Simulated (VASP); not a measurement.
Wanted: the native input for a VASP 6.6.1 run.

```yaml
Task: relaxation of cell and atoms
Functional: PBE
Potentials_or_basis: VASP PAW PBE potentials, release 64 (Zr_sv, Hf_pv, S)
Cutoff: 600 eV
k_mesh: 4 × 4 × 4
Occupations: gaussian, width 0.1 eV
Spin: no spin polarisation
Dipole_correction: no
Further_INCAR_settings: ALGO = Normal; EDIFF = 1e-06; IBRION = 2; EDIFFG = -0.04; NSW = 90; ISIF = 3
```

The structure of HfZrS3 lies in POSCAR:

```
HfZrS3
1.0
    4.7325073100      0.0000000000      0.0000000000
    0.0000000000      4.7325073100      0.0000000000
    0.0000000000      0.0000000000      4.7325073100
Zr Hf S
1 1 3
Direct
    0.5000000000      0.5000000000      0.5000000000
    0.0000000000      0.0000000000      0.0000000000
    0.0000000000      0.5000000000      0.5000000000
    0.5000000000      0.5000000000      0.0000000000
    0.5000000000      0.0000000000      0.5000000000
```

The cell was built from a structure type or drawn by symmetry, and may not be a known phase.

These files were run (other wordings do the same):

INCAR

```
  PREC = Accurate
  ENCUT = 600
  EDIFF = 1E-6
  ISMEAR = 0
  SIGMA = 0.1
  LREAL = False
  LASPH = True
  NELM = 60
  ALGO = Normal
  ISIF = 3
  LWAVE = False
  LCHARG = False
  GGA = PE
  IBRION = 2
  NSW = 90
  EDIFFG = -0.04
```

KPOINTS

```
regular mesh
0
Gamma
  4 4 4
```

Potentials or basis: VASP PAW PBE potentials, release 64 (Zr_sv, Hf_pv, S).

Run with:

```bash
$ cat potpaw_PBE.64/Zr_sv/POTCAR potpaw_PBE.64/Hf_pv/POTCAR potpaw_PBE.64/S/POTCAR > POTCAR
$ mpirun -np 1 vasp_std > vasp.out
```

Results of the run:

The relaxed volume is 23.00 Å³/atom, the relaxed cell is a = 4.863 Å, b = 4.863 Å, c = 4.863 Å, α = 90.00°, β = 90.00°, γ = 90.00° and the space group after relaxing (to 0.1 Å) is Pm-3m (No. 221). The energy gained by relaxing is 39.4 meV/atom, the ionic steps are 3 and the pressure after relaxing is 0.0 GPa.

Caveat: the highest band isn't always empty, so the run may have too few bands.

Run time: 74 s on 1 thread of Intel(R) Xeon(R) Platinum 8488C (Sapphire Rapids), with other jobs on the host, peak memory 0.26 GiB.

Follow-up:

The output of the VASP run above holds a warning:

```
Your highest band is occupied at some k-points! Unless you are
performing a calculation for an insulator or semiconductor, without
unoccupied bands, you have included TOO FEW BANDS!! Please increase
the parameter NBANDS in file INCAR to ensure that the highest band
is unoccupied at all k-points. It is always recommended to include
a few unoccupied bands to accelerate the convergence of
molecular-dynamics runs (even for insulators or semiconductors),
since the presence of unoccupied bands improves wavefunction
prediction and helps to suppress 'band-crossings'.
```

With 24 bands the highest one wasn't always empty. A run without an empty band can't tell whether further states should be occupied, and if they should, its results are off.

The run was repeated with this line in the INCAR, all else as before:

```
NBANDS = 34
```

The warning no longer appears.

|  | first run | second run |
| --- | --- | --- |
| energy per atom, σ → 0 (eV) | -6.5073 | -6.5104 |
| relaxed volume per atom (Å³) | 23.00 | 22.98 |
| relaxed length of the first cell vector (Å) | 4.863 | 4.861 |

With the change the energy per atom falls by 0.0031 eV. As far as this setting goes, the second run's values are the better ones. The other settings and the input cell are as before, and weren't tested.

Both runs used VASP 6.6.1, the later one in a build with local bug fixes that don't change this comparison. The second took 70 s on one core of an Intel Xeon 6975P-C, on a shared host.
